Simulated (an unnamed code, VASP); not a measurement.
# GaAs: VASP beside the unnamed code, part 2 of 2

Aim: how closely do two programs agree when they are given the same cell, functional and k mesh?

VASP 6.6.1 and the unnamed code.

So far: The starting structure; VASP: G0W0 gap, PBE.

## (3) the unnamed code: G0W0 gap, PBE

Level of this step: the unnamed code beside VASP: G0W0 on Kohn-Sham DFT, plane waves, PBE, G0W0 (unnamed code).

The unnamed code runs on its default PAW (the set named soft_2) files.

The same cell, functional and mesh now go to the unnamed code, which takes its cutoff from its data sets.

Contents of input.yaml:

```yaml
crystal:
  lattice:
    - [0.0, 2.82685, 2.82685]
    - [2.82685, 0.0, 2.82685]
    - [2.82685, 2.82685, 0.0]
  atoms:
    - { symbol: Ga, position: [0.0, 0.0, 0.0] }
    - { symbol: As, position: [0.25, 0.25, 0.25] }
hamiltonian:
  xc: pbe
  pseudopotentials: { kind: paw }
kpoints:
  mp_grid: { grid: [8, 8, 8] }
scf:
  occupations: { method: fixed }
gw:
  n_empty_bands: 95
  ecut_chi: 100.0
  qp_bands: [v2, c2]
  qp_kpoints: band_edges
  screening: { model: contour_deformation }
```

Launch:

```
$ dft run input.yaml --threads 4 --pin off --max-ram 9216MiB --backend cpu --events-out ev --progress --plain --runs-dir out
```

Numbers of over 12 decimals in the logs are rounded to 6 here.

What it wrote:

```text
Engine: dft, aarch64-unknown-linux-gnu
Pseudopotentials: kind: paw
Pseudopotential: Ga, paw, valence charge 13, recommended cutoff 420 eV (normal), Ga.paw
Pseudopotential: As, paw, valence charge 15, recommended cutoff 420 eV (normal), As.paw
Functional definition: PBE
  parameter kappa = 0.804
  parameter beta = 0.066725
  exchange = pbe_x(kappa = kappa, mu = beta*pi^2/3)
  correlation = pbe_c(beta = beta)
Crystal: 2 atoms, lattice volume = 45.179 Å³
Basis set: ecut = 420 eV, 893 PW (Γ)
Bands: 18, of which v1, the nominal top of the filled ones, is band 14 counted from 1 (13 counted from 0)
Symmetry: 24 space group operations
Space group: F-43m (ITA 216), of the structure as read, at distance tolerance 3.6e-5 Å
k-points: 29 of 512 (time reversal used)
Non-local potential: Ga, projectors of the file, l = 0: 2, l = 1: 2, l = 2: 3, l = 3: 1
Non-local potential: As, projectors of the file, l = 0: 2, l = 1: 2, l = 2: 3, l = 3: 1
PAW form: soft (Blöchl's): semilocal exchange-correlation on the pseudo side does not see the compensation charge
PAW one-centre angular grid: Ga, 590 points (default); XC on 64 Gauss nodes
PAW one-centre angular grid: As, 590 points (default); XC on 64 Gauss nodes
Initial density: superposition of atomic densities (neutral atoms: chi_scale 0, normalization atom), corrected by the library's trained network
Initial wavefunctions: pseudopotential atomic-orbital guess
Functional: x = pbe(κ = 0.804, μ = 0.219515), c = pbe(β = 0.066725)
SCF iter   1: F=—  HF=-8639.835176 eV  |F-HF|=—  |Δ(HF+E_count)|=         —  Δρ=1.75e-3  dr2=2.36e-3  ethr=1.77e-3  ⟨swp⟩=4.8  Hψ=2173  notcnv=0  defer=45
preconditioner: auto → none  [insulator: Δε(μ)=0.507 eV  Ē_g=15.490 eV  n_scr=14 (ndim 8)  ℏωp=23.4 eV  f_vac=0.086  ε∞_Penn≈3.3]
SCF iter   2: F=—  HF=-8639.834116 eV  |F-HF|=—  |Δ(HF+E_count)|=   1.06e-3  Δρ=8.88e-4  dr2=3.31e-4  ethr=8.45e-6  ⟨swp⟩=2.0  Hψ=1080  notcnv=0  defer=51
SCF iter   3: F=—  HF=-8639.834020 eV  |F-HF|=—  |Δ(HF+E_count)|=   9.68e-5  Δρ=2.69e-4  dr2=4.04e-5  ethr=1.18e-6  ⟨swp⟩=2.0  Hψ=847  notcnv=0  defer=52
SCF iter   4: F=—  HF=-8639.834040 eV  |F-HF|=—  |Δ(HF+E_count)|=   2.07e-5  Δρ=1.29e-4  dr2=1.00e-5  ethr=1.44e-7  ⟨swp⟩=3.0  Hψ=812  notcnv=0  defer=5
SCF iter   5: F=—  HF=-8639.834047 eV  |F-HF|=—  |Δ(HF+E_count)|=   7.00e-6  Δρ=3.36e-5  dr2=5.55e-7  ethr=3.57e-8  ⟨swp⟩=2.0  Hψ=638  notcnv=0  defer=33
SCF iter   6: F=-8639.834048 eV  HF=-8639.834048 eV  |F-HF|=3.15e-9  |Δ(HF+E_count)|=   5.28e-7  Δρ=3.87e-6  dr2=1.08e-8  ethr=3.57e-10  ⟨swp⟩=5.1  Hψ=2172  notcnv=0
SCF 1 converged in 6 iterations: F = -8639.834048 eV  dr2 = 1.08e-8
  greatest PAW one-centre occupation: 0.999 electrons in one spin orbital (limit 2), on the As atom at site 1 (counted from 0), in its partial waves of l = 2
NSCF: frozen V_eff on 29 k-points
G₀W₀ screening: q 1/29
G₀W₀ screening: q 2/29 (q-point 23)
G₀W₀ screening: q 3/29 (q-point 26)
G₀W₀ screening: q 4/29 (q-point 7)
G₀W₀ screening: q 5/29 (q-point 8)
G₀W₀ screening: q 6/29 (q-point 9)
G₀W₀ screening: q 7/29 (q-point 10)
G₀W₀ screening: q 8/29 (q-point 11)
G₀W₀ screening: q 9/29 (q-point 14)
G₀W₀ screening: q 10/29 (q-point 15)
G₀W₀ screening: q 11/29 (q-point 16)
G₀W₀ screening: q 12/29 (q-point 19)
G₀W₀ screening: q 13/29 (q-point 22)
G₀W₀ screening: q 14/29 (q-point 24)
G₀W₀ screening: q 15/29 (q-point 25)
G₀W₀ screening: q 16/29 (q-point 27)
G₀W₀ screening: q 17/29 (q-point 12)
G₀W₀ screening: q 18/29 (q-point 17)
G₀W₀ screening: q 19/29 (q-point 20)
G₀W₀ screening: q 20/29 (q-point 28)
G₀W₀ screening: q 21/29 (q-point 2)
G₀W₀ screening: q 22/29 (q-point 3)
G₀W₀ screening: q 23/29 (q-point 4)
G₀W₀ screening: q 24/29 (q-point 6)
G₀W₀ screening: q 25/29 (q-point 13)
G₀W₀ screening: q 26/29 (q-point 18)
G₀W₀ screening: q 27/29 (q-point 29)
G₀W₀ screening: q 28/29 (q-point 5)
G₀W₀ screening: q 29/29 (q-point 21)
G₀W₀ self-energy: k 1/13
G₀W₀ self-energy: k 2/13
G₀W₀ self-energy: k 3/13
G₀W₀ self-energy: k 4/13
G₀W₀ self-energy: k 5/13
G₀W₀ self-energy: k 6/13
G₀W₀ self-energy: k 7/13
G₀W₀ self-energy: k 8/13
G₀W₀ self-energy: k 9/13
G₀W₀ self-energy: k 10/13
G₀W₀ self-energy: k 11/13
G₀W₀ self-energy: k 12/13
G₀W₀ self-energy: k 13/13
SCF converged after 6 iterations
Free energy (F): -8639.834048 eV
Harris-Foulkes:  -8639.834048 eV  (|F-HF|=3.15e-9)
Internal energy: -8639.834048 eV  (E = F + TS)
E sigma→0 (E₀):  -8639.834048 eV
Fermi energy:    8.184114 eV
--- Per-component energies (eV) ---
  E_band       = -311.944442
  E_kinetic    = 219.488645
  E_local      = -3915.502191  (includes V_loc(G=0)·N_el)
  E_nonlocal   = -245.780345
  E_hartree    = 1973.458337
  E_xc         = -148.501350
  E_vxc        = -137.536961  (∫ρ·V_xc dr)
  E_paw        = -3824.269221  (= ΣΔE_a)
  E_vpaw       = -179.534600  (= ΣTr[D̂ρ^β])
  E_aug_tail   = -0.000138  (compensation charges beyond the density's cutoff)
  E_ewald      = -2698.727786
  E_smearing   = -0.000000  (= −TS)
  E_closure    = 0.000000  (closes the sum)
  Σ components = -8639.834048   (vs F -8639.834048, Δ=0.00e0)
--- Band table (eV; the first three rows and the last of 29) ---
  k-point 0: bands = [... 10 lower, -4.5435, 8.1841, 8.1841, 8.1841, 8.6996, 11.9233, 11.9233, 11.9233]
  k-point 1: bands = [... 10 lower, -4.3607, 6.2225, 7.9485, 7.9485, 9.7759, 12.2707, 12.2707, 12.3830]
  k-point 2: bands = [... 10 lower, -3.8508, 4.0492, 7.5070, 7.5070, 9.6371, 12.7887, 12.7887, 14.1408]
  k-point 28: bands = [... 10 lower, -1.9853, 1.5602, 4.6533, 4.8464, 12.8072, 12.9081, 13.5996, 14.2334]
--- G₀W₀: contour deformation, 7 samples at zero and on the imaginary axis and 2 off it, 512 q-points, 95 empty bands' worth ---
  eigenvalues of the whole cell's RPA ε∞ on this k-mesh (on a slab, of 1 + 4πα/V) = 28.2543, 28.2543, 28.2543; static W/v taken at q = 0 is 0.035393
  bands read: the sum over 109 bands ends inside a degenerate multiplet in 6 slots, whose members it reads at an even weight; the widest, k=0: bands 108 to 110 (counted from 1) at 2/3 each
  gw.qp_kpoints: band_edges: 13 of 29 stored k-points solved, in 1 pass; an edge of the gap read off the rows below is read off those points alone
    valence top: of the k-points left out ik 10 came nearest to being solved in a further pass, in band 14 (counted from 1, as in the quasiparticle table): it holds the edge there only if its correction is more favourable than any solved in that band by at least 0.720 eV; those differ by 0.099 eV
    conduction bottom: of the k-points left out ik 18 came nearest to being solved in a further pass, in band 15 (counted from 1, as in the quasiparticle table): it holds the edge there only if its correction is more favourable than any solved in that band by at least 0.690 eV; those differ by 0.507 eV
  `?` marks the rows in doubt; gw_qp.tsv's column doubts and the gw_qp event give each row's grounds
    ik  band        ε_KS         Σx   Σc(E_QP)       V_xc       Z   E_QP_lin       E_QP  E_QP is
     0    13      8.1841   -16.7528     1.0463   -15.3201  0.7522     7.7835     7.7978  root
     0    14      8.1841   -16.7528     1.0463   -15.3201  0.7522     7.7835     7.7978  root
     0    15      8.6996   -12.1696    -3.3894   -15.9837  0.7647     9.1448     9.1243  root
     0    16     11.9233    -7.8648    -4.1827   -12.1856  0.7470    12.0625    12.0614  root
     1    13      7.9485   -16.5355     1.1123   -15.0268  0.7507     7.5364     7.5521  root
     1    14      7.9485   -16.5355     1.1123   -15.0268  0.7507     7.5364     7.5521  root
     1    15      9.7759   -11.1733    -3.4425   -14.9090  0.7595    10.0753    10.0692  root
     1    16     12.2707    -7.9978    -4.2890   -12.4332  0.7426    12.4184    12.4171  root
     2    13      7.5070   -16.3157     1.2871   -14.6114  0.7473     7.0705     7.0899  root
     2    14      7.5070   -16.3157     1.2871   -14.6114  0.7473     7.0705     7.0899  root
     2    15      9.6371    -9.9373    -3.6043   -13.7955  0.7623     9.8951     9.8908  root
     2    16     12.7887    -7.8641    -4.4725   -12.4766  0.7346    12.9297    12.9286  root
     3    13      7.1664   -16.2307     1.4362   -14.3620  0.7444     6.7112     6.7339  root
     3    14      7.1664   -16.2307     1.4362   -14.3620  0.7444     6.7112     6.7339  root
     3    15      9.3110    -9.8767    -3.5269   -13.6313  0.7643     9.5419     9.5387  root
     3    16     12.8790    -7.4841    -4.4713   -12.0583  0.7364    12.9825    12.9819  root
     4    13      7.0439   -16.2106     1.4910   -14.2819  0.7432     6.5822     6.6063  root
     4    14      7.0439   -16.2106     1.4910   -14.2819  0.7432     6.5822     6.6063  root
     4    15      9.1870    -9.9174    -3.4935   -13.6316  0.7648     9.4105     9.4076  root
     4    16     12.8290    -7.3432    -4.4393   -11.8687  0.7383    12.9155    12.9152  root
     5    13      7.5280   -16.1667     1.2368   -14.5144  0.7476     7.0935     7.1125  root
     5    14      7.5280   -16.1667     1.2368   -14.5144  0.7476     7.0935     7.1125  root
     5    15     10.5377   -11.7305    -3.5918   -15.6318  0.7517    10.8544    10.8471  root
     5    16     11.2883    -7.6112    -3.9464   -11.6318  0.7578    11.3628    11.3626  root
[...]
17    13      5.7659   -15.6837     2.0217   -13.1847  0.7260     5.2487     5.2886  root ?
    17    14      5.7659   -15.6837     2.0217   -13.1847  0.7260     5.2487     5.2886  root ?
[...]
20    15      9.6548    -6.9120    -3.6233   -10.4535  0.7703     9.5733     9.5729  root
    20    16      9.8472    -8.2216    -3.6444   -11.9111  0.7642     9.8924     9.8923  root
    23    13      4.9626   -15.5048     2.2706   -12.7674  0.7095     4.4618     4.4959  root
    23    14      6.2494   -15.6731     1.7677   -13.4388  0.7340     5.7487     5.7828  root
    23    15     11.2144    -9.5048    -4.0932   -13.8303  0.7478    11.4503    11.4467  root
    23    16     12.3579    -6.8313    -4.2604   -11.0908  0.7463    12.3571    12.3571  root
    28    13      4.6533   -15.4087     2.5449   -12.3693  0.7017     4.1062     4.1588  root ?
    28    14      4.8464   -14.8376     2.3298   -12.0227  0.7066     4.3157     4.3613  root ?
    28    15     12.8072    -9.4612    -4.8257   -14.5975  0.7151    13.1255    13.1178  root
    28    16     12.9081    -7.3576    -4.3311   -11.6538  0.7365    12.8734    12.8733  root
```

Wall time 3.5 min (4 threads of Arm Neoverse N1, shared host); peak memory 0.49 GiB.

Reading the cycles: dr2 is the Hartree energy of the density residual (eV), the measure of convergence; HF is the Harris–Foulkes estimate of the energy, which meets the free energy F at convergence.

## (4) Comparison

Known differences besides the potentials themselves: the two programs' PAW sets differ in cores and partial waves; the data sets hold 28 valence electrons in the unnamed code (default PAW (the set named soft_2) files) and 18 in VASP; the cutoff is 420 eV in the unnamed code and 430 eV in VASP; VASP leaves aspherical gradient terms in its spheres out (LASPH is not set), the unnamed code keeps them; the unnamed code integrates over frequency by contour deformation, VASP on a grid of NOMEGA points. Total energies have different zeros and are not compared.

The two programs side by side:

| quantity | unnamed code | VASP | difference |
| --- | --- | --- | --- |
| G0W0 gap on the mesh (eV) | 1.36 | 1.42 | -0.06 |
| PBE gap under it (eV) | 0.52 | 0.51 | +0.01 |

VASP's log warns that its frequency grid doesn't suit quasiparticle energies on this mesh.

## (5) What came out

| Quantity | Value |
| --- | --- |
| difference in G0W0 gap on the mesh (G0W0 gap, PBE) | -0.057 eV |

What this shows: The difference in G0W0 gap on the mesh is -0.057 eV (G0W0 gap, PBE), within the 0.15 eV picked in this series as the mark of a large difference. How closely two codes agree says nothing of how well the functional describes the real material.

## Following up the warning on the frequency grid

The run discussed here is from an earlier part, so its input isn't shown above.

Before these numbers are used, one warning in the log of VASP's G0W0 run needs an answer:

```text
 -----------------------------------------------------------------------------
|                                                                             |
|           W    W    AA    RRRRR   N    N  II  N    N   GGGG   !!!           |
|           W    W   A  A   R    R  NN   N  II  NN   N  G    G  !!!           |
|           W    W  A    A  R    R  N N  N  II  N N  N  G       !!!           |
|           W WW W  AAAAAA  RRRRR   N  N N  II  N  N N  G  GGG   !            |
|           WW  WW  A    A  R   R   N   NN  II  N   NN  G    G                |
|           W    W  A    A  R    R  N    N  II  N    N   GGGG   !!!           |
|                                                                             |
|     Automatic setting of frequency mesh for GW failed. Frequency mesh       |
|     properly not suitable for determining QP energies. Consider             |
|     increasing number of kpoints.                                           |
|                                                                             |
 -----------------------------------------------------------------------------
```

With NOMEGA = 48 and the range left to VASP, the grid reaches 158 eV, and near 10 eV its points lie 0.73 eV apart. Its first step, 0.24 eV, is too large beside a starting gap of 0.51 eV. The warning suggests more k points, but the grid itself can be refined on the same mesh. Unless CSHIFT is set, fewer frequencies also mean a wider broadening of the response, and a wide broadening shifts the quasiparticle levels.

The rerun takes more frequencies, sets the end of the grid's dense part (OMEGAMAX), and fixes CSHIFT so that grid and broadening can be tested one at a time. After a fresh ground state and empty bands, the GW step runs with these changes:

```diff
-NOMEGA = 48
+NOMEGA = 384
+MAXMEM = 1400
+OMEGAMAX = 30
+CSHIFT = 0.2
```

MAXMEM only caps each rank's memory. Started by `mpirun -np 8 vasp_std`, it gives these band edges in OUTCAR:

```text
 k-point   1 :       0.0000    0.0000    0.0000
  band No.  KS-energies  QP-energies   sigma(KS)   V_xc(KS)     V^pw_x(r,r')   Z            occupation Imag(sigma)
    ...
      9       3.8486       3.4915     -12.3120     -11.8401     -13.2651       0.7568       2.0000       0.0244
     10       4.3567       4.8956     -10.7864     -11.4876      -7.7117       0.7686       0.0000      -0.0443
```

One finer run alone wouldn't show convergence, so it is part of a series:

| run | NOMEGA | OMEGAMAX (eV) | CSHIFT (eV) | spacing near 10 eV (eV) | grid warning | gap (eV) |
| --- | --- | --- | --- | --- | --- | --- |
| first run | 48 | default | default | 0.73 | yes | 1.418 |
| the same again | 48 | default | default | 0.73 | yes | 1.418 |
| test | 192 | 30 | 0.4 | 0.19 | no | 1.439 |
| test | 192 | 30 | 0.2 | 0.19 | no | 1.407 |
| rerun | 384 | 30 | 0.2 | 0.14 | no | 1.404 |
| test | 384 | 30 | 0.1 | 0.14 | no | 1.384 |

Doubling the grid from 192 to 384 points moves the gap by 3 meV, and the warning is gone. Halving the broadening from 0.4 to 0.2 eV moves it by 32 meV, and halving it again by 20 meV. The rerun is thus converged in the frequency integration to about 0.05 eV. The first run was on 8 MPI ranks of Intel Xeon 6975P-C (Granite Rapids), shared host. The new runs used another build of VASP 6.6.1, on 8 MPI ranks of AMD EPYC (Zen 3) in a virtual machine, shared host.

The gap goes from 1.418 to 1.404 eV. So the coarse grid happened to matter little here, which only the rerun could show. Convergence in the bands, the response cutoff and the k mesh is a separate matter, which this test doesn't settle.

Beside the unnamed code, whose run is unchanged:

| quantity (eV) | unnamed code | VASP, first | VASP, rerun | difference, first | difference, rerun |
| --- | --- | --- | --- | --- | --- |
| G0W0 gap | 1.36 | 1.42 | 1.40 | -0.06 | -0.04 |

The two programs' G0W0 gaps were 0.06 eV apart, and now are 0.04 eV apart. Mending VASP's frequency grid hardly changes that.

[Lines on the potential files, build, host, timing and source positions are cut from VASP's logs without a mark.]

[Logs are printed without paths, hosts, clocks, repeated set-up lines and the standing remarks that a program may print on its own settings, such as how far it seeks lower states.]

[Hosts, paths, dates, database ids (printed as entryN), source tags and the programs' standing remarks are cut or masked in the printed files.]
